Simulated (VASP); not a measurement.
Input of a VASP 6.6.1 run:

File INCAR:

```
PREC = Accurate ; ENCUT = 600
EDIFF = 1E-6 ; ISMEAR = -1
SIGMA = 0.1 ; LREAL = False
LASPH = True ; NELM = 60
ALGO = Normal ; ISIF = 3
LWAVE = False ; LCHARG = False
GGA = PE ; IBRION = 2
NSW = 80 ; EDIFFG = -0.01
```

The input KPOINTS:

```
regular mesh
0
Gamma
  4 4 4
```

POSCAR

```
Te
1.0
    6.1330711348      0.0000000000      0.0000000000
    0.0000000000      6.1330711348      0.0000000000
    0.0000000000      0.0000000000      6.1330711348
Te
8
Direct
    0.0000000000      0.0000000000      0.0000000000
    0.5000000000      0.5000000000      0.5000000000
    0.2500000000      0.0000000000      0.5000000000
    0.7500000000      0.0000000000      0.5000000000
    0.5000000000      0.2500000000      0.0000000000
    0.5000000000      0.7500000000      0.0000000000
    0.0000000000      0.5000000000      0.2500000000
    0.0000000000      0.5000000000      0.7500000000
```

Potentials or basis: VASP PAW PBE potentials, release 64 (Te).

Command:

```bash
$ cat potpaw_PBE.64/Te/POTCAR > POTCAR
$ mpirun -np 1 vasp_std > vasp.out
```

Problem. Predict the relaxed cell.

Solution. a = 6.158 Å, b = 6.158 Å, c = 6.158 Å, α = 90.00°, β = 90.00°, γ = 90.00°.

Problem. Estimate the space group after relaxing (to 0.05 Å).

Solution. Pm-3n (No. 223).

Problem. What does it give for the relaxed volume?

Solution. 29.19 Å³/atom.

Step by step:
```tsv
step	energy change (eV)	largest force (eV/Å)	pressure (GPa)	volume (Å³)
1	0.0000	0.0000	0.64	230.69
2	-0.0049	0.0000	-0.21	234.54
3	-0.0056	0.0000	0.00	233.53
```

Time and hardware: the PBE cell relaxation behind this (8 atoms in its input) took 3.7 min of wall time on one MPI rank of Intel Xeon Platinum 8259CL (Skylake/Cascade Lake). The host was shared with other jobs, which can slow a run.

Follow-up:

There is a warning in the output of the VASP run above:

```
Your highest band is occupied at some k-points! Unless you are
performing a calculation for an insulator or semiconductor, without
unoccupied bands, you have included TOO FEW BANDS!! Please increase
the parameter NBANDS in file INCAR to ensure that the highest band
is unoccupied at all k-points. It is always recommended to include
a few unoccupied bands to accelerate the convergence of
molecular-dynamics runs (even for insulators or semiconductors),
since the presence of unoccupied bands improves wavefunction
prediction and helps to suppress 'band-crossings'.
```

With 29 bands the highest one wasn't always empty. A run without an empty band can't tell whether further states should be occupied, and if they should, its results are off.

So the calculation was run again with this line in the INCAR, and nothing else changed:

```
NBANDS = 41
```

The warning no longer appears.

|  | first run | second run |
| --- | --- | --- |
| energy per atom, σ → 0 (eV) | -2.6676 | -2.6715 |
| relaxed volume per atom (Å³) | 29.19 | 29.16 |
| relaxed length of the first cell vector (Å) | 6.158 | 6.156 |

With the change the energy per atom falls by 0.0039 eV. As far as this setting goes, the second run's values are the better ones. The other settings and the input cell are as before, and weren't tested.

Both runs used VASP 6.6.1, the later one in a build with local bug fixes that don't change this comparison. The second took 233 s on one core of an Intel Xeon Platinum 8259CL, on a shared host.
